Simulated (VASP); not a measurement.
P:

```xyz
4
Lattice="2.7819 0.0000 0.0000 -1.3909 2.4092 0.0000 0.0000 0.0000 9.0855" Properties=species:S:1:pos:R:3 pbc="T T T"
P     0.0000    0.0000    0.0000
P     0.0000    0.0000    4.5428
P     0.0000    1.6061    2.2714
P     1.3909    0.8031    6.8142
```

This isn't the form of P at room conditions, which is orthorhombic.

| Quantity | Value |
| --- | --- |
| Program | VASP 6.6.1 |
| Task | relaxation of cell and atoms |
| Functional | LDA |
| Potentials or basis | VASP PAW LDA potentials, release 64 (P) |
| Cutoff | 500 eV |
| k mesh | 13 × 13 × 4 |
| Occupations | fermi-dirac, width 0.1 eV |
| Spin | no spin polarisation |

At the start: pressure -8.0 GPa; volume 15.22 Å³/atom.

Problem. Where does the relaxation end?

Solution. Over 12 steps the energy falls by 57.7 meV/atom and the volume is 13.99 Å³/atom (-8.1 %); space group P6_3/mmc (No. 194, to 0.1 Å) before and after.

Step by step:
| step | energy change (eV) | largest force (eV/Å) | pressure (GPa) | volume (Å³) |
| --- | --- | --- | --- | --- |
| 1 | 0.0000 | 0.0000 | -8.03 | 60.89 |
| 2 | -0.1404 | 0.0000 | 2.31 | 54.41 |
| 3 | -0.1475 | 0.0000 | 0.17 | 55.48 |
| 4 | -0.1569 | 0.0000 | 0.24 | 55.43 |
| 5 | -0.1875 | 0.0000 | 0.55 | 55.24 |
| 6 | -0.2206 | 0.0000 | 2.56 | 54.74 |
| 7 | -0.2234 | 0.0000 | 1.87 | 54.88 |
| 8 | -0.2301 | 0.0000 | 0.71 | 55.60 |
| 9 | -0.2307 | 0.0000 | 0.25 | 55.90 |
| 10 | -0.2307 | 0.0000 | 0.28 | 55.88 |
| 11 | -0.2309 | 0.0000 | 0.12 | 55.93 |
| 12 | -0.2310 | 0.0000 | 0.06 | 55.96 |

Final structure:
```xyz
4
Lattice="2.5974 0.0000 0.0000 -1.2987 2.2494 0.0000 0.0000 0.0000 9.5769" Properties=species:S:1:pos:R:3 pbc="T T T"
P     0.0000    0.0000    0.0000
P     0.0000    0.0000    4.7885
P     0.0000    1.4996    2.3942
P     1.2987    0.7498    7.1827
```

Caveat: the highest band isn't always empty, so the run may have too few bands.

Time and hardware: the LDA cell relaxation behind this (4 atoms in its input) took 7 min on one MPI rank of Intel Xeon (Emerald Rapids). Launch command: `mpirun -np 1 vasp_std > vasp.out`. The host was shared with other jobs.

A closer look at the VASP input:

The output of the VASP run above holds a warning:

```
Your highest band is occupied at some k-points! Unless you are
performing a calculation for an insulator or semiconductor, without
unoccupied bands, you have included TOO FEW BANDS!! Please increase
the parameter NBANDS in file INCAR to ensure that the highest band
is unoccupied at all k-points. It is always recommended to include
a few unoccupied bands to accelerate the convergence of
molecular-dynamics runs (even for insulators or semiconductors),
since the presence of unoccupied bands improves wavefunction
prediction and helps to suppress 'band-crossings'.
```

With 14 bands the highest one wasn't always empty. A run without an empty band can't tell whether further states should be occupied, and if they should, its results are off.

So the calculation was run again with this line in the INCAR, all else as before:

```
NBANDS = 20
```

The warning no longer appears.

|  | first run | second run |
| --- | --- | --- |
| relaxed volume per atom (Å³) | 13.99 | 13.99 |
| relaxed length of the first cell vector (Å) | 2.597 | 2.597 |
| relaxed length of the third cell vector (Å) | 9.577 | 9.577 |

Here the values hardly move, which could only be known by checking.

Both runs used VASP 6.6.1, the later one in a build with local bug fixes. The second took 224 s on one core of an Intel Xeon Platinum 8375C, on a shared host.
